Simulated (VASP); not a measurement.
# Sn (I4_1/amd) in VASP: settings compared

The runs below take Sn through electric field gradients, with PBEsol, LDA.

Everything below comes from runs of VASP 6.6.1. Logs are shortened: lines on timing, memory, paths and dates and some standing lists are left out, and cuts for length are marked.

### 1 Starting point

It takes space group I4_1/amd (No. 141, tetragonal). The conventional cell has a = 5.839 Å, b = 5.839 Å, c = 3.188 Å, α = 90.00°, β = 90.00°, γ = 90.00°. Around Sn (site symmetry -4m2) lie 6 Sn at 3.03 to 3.19 Å.

### 2 Electric field gradients, PBEsol

The input, INCAR:

```
SYSTEM = Sn
ALGO     = Normal         ! electronic algorithm
EDIFF    = 1E-7           ! SCF threshold, eV
ENCUT    = 520            ! plane-wave cutoff, eV
GGA      = PS             ! functional
ISIF     = 2              ! what is computed and relaxed
ISMEAR   = -1             ! smearing method
LASPH    = .True.         ! aspherical terms in the spheres
LCHARG   = .False.        ! write CHGCAR
LEFG     = .True.       
LREAL    = .False.        ! projectors in reciprocal space
LWAVE    = .False.        ! write WAVECAR
NELM     = 100            ! most SCF steps
PREC     = Accurate       ! precision mode
SIGMA    = 0.05           ! smearing width, eV
```

The input, KPOINTS:

```
k-points
0
Gamma
  12 12 12
  0 0 0
```

The input, POSCAR:

```
Sn
1.0
   -2.9196440750      2.9196440750      1.5938000000
    2.9196440750     -2.9196440750      1.5938000000
    2.9196440750      2.9196440750     -1.5938000000
Sn
2
Direct
    0.0000000000      0.0000000000      0.0000000000
    0.7500000000      0.2500000000      0.5000000000
```

Potentials or basis: VASP PAW PBE potentials, release 64 (Sn_d).

Run with:

```bash
$ cat potpaw_PBE.64/Sn_d/POTCAR > POTCAR
$ mpirun -np 1 vasp_std > vasp.out
```

OUTCAR:

```text
SYSTEM = Sn
   EDIFF = 1E-7
   ENCUT = 520
   GGA = PS
   ISIF = 2
   ISMEAR = -1
   LASPH = .True.
   LREAL = .False.
   NELM = 100
   PREC = Accurate

 ion  position               nearest neighbor table
   1  0.000  0.000  0.000-   2 3.03   2 3.03   2 3.03   2 3.03
   2  0.750  0.250  0.500-   1 3.03   1 3.03   1 3.03   1 3.03

  LATTYP: Found a body centered tetragonal cell.
 ALAT       =     5.8392881500
 C/A-ratio  =     0.5458884573

  Lattice vectors:

 A1 = (  -2.9196440750,   2.9196440750,   1.5938000000)
 A2 = (   2.9196440750,  -2.9196440750,   1.5938000000)
 A3 = (   2.9196440750,   2.9196440750,  -1.5938000000)

Analysis of symmetry for initial positions (statically):
=====================================================================
 Subroutine PRICEL returns:
 Original cell was already a primitive cell.

 Routine SETGRP: Setting up the symmetry group for a
 body centered tetragonal supercell.

 Subroutine GETGRP returns: Found 16 space group operations
 (whereof  8 operations were pure point group operations)
 out of a pool of 16 trial point group operations.

The static configuration has the point symmetry D_2d.
 The point group associated with its full space group is D_4h.

Analysis of symmetry for dynamics (positions and initial velocities):
=====================================================================
 Subroutine PRICEL returns:
 Original cell was already a primitive cell.

 Routine SETGRP: Setting up the symmetry group for a
 body centered tetragonal supercell.

 Subroutine GETGRP returns: Found 16 space group operations
 (whereof  8 operations were pure point group operations)
 out of a pool of 16 trial point group operations.

The dynamic configuration has the point symmetry D_2d.
 The point group associated with its full space group is D_4h.

 Subroutine INISYM returns: Found 16 space group operations
 (whereof  8 operations are pure point group operations),
 and found     1 'primitive' translations

----------------------------------------------------------------------------------------

                                     Primitive cell

  volume of cell :      54.3443

  direct lattice vectors                    reciprocal lattice vectors
    -2.919644075  2.919644075  1.593800000     0.000000000  0.171253751  0.313715648
     2.919644075 -2.919644075  1.593800000     0.171253751  0.000000000  0.313715648
     2.919644075  2.919644075 -1.593800000     0.171253751  0.171253751  0.000000000

  length of vectors
     4.425928320  4.425928320  4.425928320     0.357414822  0.357414822  0.242189378

  position of ions in fractional coordinates (direct lattice)
     0.000000000  0.000000000  0.000000000
     0.750000000  0.250000000  0.500000000

  ion indices of the primitive-cell ions
   primitive index   ion index
                 1           1
                 2           2

----------------------------------------------------------------------------------------

 KPOINTS: k-points

Automatic generation of k-mesh.
 Grid dimensions read from file:
 generate k-points for:   12   12   12

 Generating k-lattice:

  Cartesian coordinates                     Fractional coordinates (reciprocal lattice)
     0.000000000  0.014271146  0.026142971     0.083333333 -0.000000000  0.000000000
     0.014271146  0.000000000  0.026142971    -0.000000000  0.083333333  0.000000000
     0.014271146  0.014271146  0.000000000     0.000000000  0.000000000  0.083333333

  Length of vectors
     0.029784569  0.029784569  0.020182448

  Shift w.r.t. Gamma in fractional coordinates (k-lattice)
     0.000000000  0.000000000  0.000000000

 Subroutine IBZKPT returns following result:
 ===========================================

 Found    163 irreducible k-points:

 Following reciprocal coordinates:
            Coordinates               Weight
  0.000000  0.000000  0.000000      1.000000
  0.083333  0.000000  0.000000      8.000000
  0.166667  0.000000 -0.000000      8.000000
  0.250000  0.000000  0.000000      8.000000
  0.333333  0.000000 -0.000000      8.000000
  0.416667  0.000000  0.000000      8.000000
[... 16 lines left out ...]
  0.500000  0.166667  0.000000     16.000000
 -0.416667  0.166667  0.000000     16.000000
 [... further k-points ...]
   k-points           NKPTS =    163   k-points in BZ     NKDIM =    163   number of bands    NBANDS=     18
   number of dos      NEDOS =    301   number of ions     NIONS =      2
   total plane-waves  NPLWV =  46656
   dimension x,y,z NGX =    36 NGY =   36 NGZ =   36
   dimension x,y,z NGXF=    72 NGYF=   72 NGZF=   72
   ions per type =               2
   NGX,Y,Z   is equivalent  to a cutoff of  13.52, 13.52, 13.52 a.u.
   NGXF,Y,Z  is equivalent  to a cutoff of  27.04, 27.04, 27.04 a.u.
 SYSTEM =  Sn
   PREC   = accura    normal or accurate (medium, high low for compatibility)
   ISTART =      0    job   : 0-new  1-cont  2-samecut
   ICHARG =      2    charge: 1-file 2-atom 10-const
   ISPIN  =      1    spin polarized calculation?
   LNONCOLLINEAR =      F non collinear calculations
   LSORBIT =      F    spin-orbit coupling
   LASPH  =      T    aspherical Exc in radial PAW
   ENCUT  =  520.0 eV  38.22 Ry    6.18 a.u.   8.23  8.23  8.23*2*pi/ulx,y,z
   NELM   =    100;   NELMIN=  2; NELMDL= -5     # of ELM steps
   EDIFF  = 0.1E-06   stopping-criterion for ELM
   LREAL  =      F    real-space projection
   EDIFFG = 0.1E-05   stopping-criterion for IOM
   NSW    =      0    number of steps for IOM
   IBRION =     -1    ionic relax: 0-MD 1-quasi-New 2-CG
   NFREE  =      0    steps in history (QN), initial steepest desc. (CG)
   ISIF   =      2    stress and relaxation
   ISYM   =      2    0-nonsym 1-usesym 2-fastsym
   POTIM  = 0.5000    time-step for ionic-motion
   TEBEG  =    0.0;   TEEND  =   0.0 temperature during run
   PSTRESS=    0.0 pullay stress
   NELECT =      28.0000    total number of electrons
   NUPDOWN=      -1.0000    fix difference up-down
   EMIN   =  10.00;   EMAX   =-10.00  energy-range for DOS
   EFERMI =   0.00;   METHOD = LEGACY
   ISMEAR =    -1;   SIGMA  =   0.05  broadening in eV -4-tet -1-fermi 0-gaus
   EFERMI_NEDOS =   21; number of points for ismear=-14 and -15
   IALGO  =     38    algorithm
   IMIX   =      4    mixing-type and parameters
     AMIX     =   0.40;   BMIX     =  1.00
     AMIX_MAG =   1.60;   BMIX_MAG =  1.00
  volume/ion in A,a.u.               =      27.17       183.37
  Fermi-wavevector in a.u.,A,eV,Ry     =   1.312430  2.480134 23.435677  1.722474
  Thomas-Fermi vector in A             =   2.442823
   LORBIT       =      0    0 simple, 1 ext, 2 COOP (PROOUT), +10 PAW based schemes
   GGA     = PS    functional components
   LHFCALC =     F    Hartree Fock is set to
   AEXX    =    0.0000 exact exchange contribution
   IVDW    =     0    specifies the selected vdW correction
   LEPSILON=     F    determine dielectric tensor
   LRPA    =     F    only Hartree local field effects (RPA)
 non-spin polarized calculation
  energy-cutoff  :      520.00
  volume of cell :       54.34
 maximum number of plane-waves:      1484
 NGX is ok and might be reduce to    36
   NGX = 17   NGY = 17   NGZ = 17

 number of electron      27.9999999 magnetization

 Free energy of the ion-electron system (eV)
  ---------------------------------------------------
  ext. energy  EPLUGINS =         0.00000000
  ---------------------------------------------------
  free energy    TOTEN  =        -8.52431072 eV

  energy without entropy =       -8.51655294  energy(sigma->0) =       -8.52043183

 E-fermi :   7.7893     XC(G=0): -10.4457

 val. band max:        7.7850009224   @ k =  -0.4167   0.1667   0.0000
 cond. band min:       7.7915291793   @ k =   0.4167   0.4167   0.0000
 fundamental gap:      0.0065282568
 Fermi energy:         7.7893184758

 k-point     1 :       0.0000    0.0000    0.0000
  band No.  band energies     occupation
      1     -13.7515      2.00000
      2     -13.6633      2.00000
      3     -13.6243      2.00000
      4     -13.6083      2.00000
      5     -13.4605      2.00000
      6     -13.4605      2.00000
[... 10 lines left out ...]
     17      14.0218      0.00000
     18      14.6238      0.00000
[... 463 lines left out ...]
 k-point    24 :      -0.4167    0.1667    0.0000
  band No.  band energies     occupation
      1     -13.6798      2.00000
      2     -13.5929      2.00000
      3     -13.5785      2.00000
      4     -13.5542      2.00000
      5     -13.5105      2.00000
      6     -13.4825      2.00000
[... 10 lines left out ...]
     17      10.7985      0.00000
     18      13.1377      0.00000

 [... further k-points ...]

------------------------ aborting loop because EDIFF is reached ----------------------------------------

  FORCE on cell =-STRESS in cart. coord.  units (eV):
  Direction    XX          YY          ZZ          XY          YZ          ZX
  --------------------------------------------------------------------------------------
  -------------------------------------------------------------------------------------
  Total       -0.1917021     -0.1917021     -0.3145597      0.0000000      0.0000000      0.0000000
  in kB       -5.6517612     -5.6517612     -9.2738491      0.0000000      0.0000000      0.0000000
  external PRESSURE =      -6.8591238 kB  Pullay stress =       0.0000000 kB

 VOLUME and BASIS-vectors are now :
 -----------------------------------------------------------------------------
  energy-cutoff  :      520.00
  volume of cell :       54.34
      direct lattice vectors                 reciprocal lattice vectors
    -2.919644075  2.919644075  1.593800000     0.000000000  0.171253751  0.313715648
     2.919644075 -2.919644075  1.593800000     0.171253751  0.000000000  0.313715648
     2.919644075  2.919644075 -1.593800000     0.171253751  0.171253751  0.000000000

 POSITION                                       TOTAL-FORCE (eV/Angst)
 -----------------------------------------------------------------------------------
      0.00000      0.00000      0.00000        -0.000000      0.000000      0.000000
      0.00000      2.91964      0.79690         0.000000     -0.000000     -0.000000
 -----------------------------------------------------------------------------------
    total drift:                               -0.000000      0.000000     -0.000000

  FREE ENERGIE OF THE ION-ELECTRON SYSTEM (eV)
  ---------------------------------------------------
  free  energy   TOTEN  =        -8.5243107166 eV

  energy  without entropy=       -8.5165529419  energy(sigma->0) =       -8.52043183

 Electric field gradients (V/A^2)
---------------------------------------------------------------------
 ion       V_xx      V_yy      V_zz      V_xy      V_xz      V_yz
---------------------------------------------------------------------
   1     -19.932   -19.932    39.864     0.001     0.001     0.001
   2     -19.932   -19.932    39.864     0.001     0.001     0.001
---------------------------------------------------------------------

 Electric field gradients after diagonalization (V/A^2)
 (convention: |V_zz| > |V_xx| > |V_yy|)
----------------------------------------------------------------------
 ion       V_xx      V_yy      V_zz     asymmetry (V_yy - V_xx)/ V_zz
----------------------------------------------------------------------
   1     -19.933   -19.931    39.864       0.000
   2     -19.933   -19.931    39.864       0.000
----------------------------------------------------------------------

           NMR quadrupolar parameters

 Cq : quadrupolar parameter    Cq=e*Q*V_zz/h
 eta: asymmetry parameters     (V_yy - V_xx)/ V_zz
 Q  : nuclear electric quadrupole moment in mb (millibarn)
----------------------------------------------------------------------
 ion       Cq(MHz)       eta       Q (mb)
----------------------------------------------------------------------
   1       0.096       0.000       1.000
   2       0.096       0.000       1.000
----------------------------------------------------------------------
```

Wall time 68 s (1 thread of Intel Xeon Platinum 8488C (Sapphire Rapids), shared host); peak memory 0.29 GiB.

What came out:

```yaml
Free_energy: -8.5243 eV
Pressure: -0.7 GPa
Band_gap_on_the_k_mesh: none (metal or under the smearing width)
```

Levels at points of the mesh, in eV from the Fermi level:
```tsv
k point	band 10	band 11	band 12	band 13	band 14	band 15	band 16	band 17	band 18
(0.00, 0.00, 0.00)	-21.04	-11.13	-3.63	-1.96	-1.96	2.97	6.23	6.23	6.83
(0.50, 0.00, 0.00)	-21.11	-6.94	-5.41	-2.32	-1.69	-1.14	2.24	2.85	4.69
(0.50, 0.50, 0.00)	-21.17	-8.89	-8.89	0.61	0.61	1.58	1.58	5.97	5.97
(0.50, 0.50, 0.50)	-21.23	-7.54	-7.54	-4.80	-4.80	4.99	4.99	9.39	9.39
```

Electric field gradients, principal values (V/Å²):
| atom | Vxx | Vyy | Vzz |
| --- | --- | --- | --- |
| 1 Sn | -19.931 | -19.933 | 39.864 |
| 2 Sn | -19.931 | -19.933 | 39.864 |

Caveat: the PAW data sets were made with another functional, which shifts forces and pressure a little.

[end of part 1 of 4]

The «fundamental gap» in VASP's log is the distance between the sampled levels on either side of the Fermi energy, which even a metal has on a finite mesh.
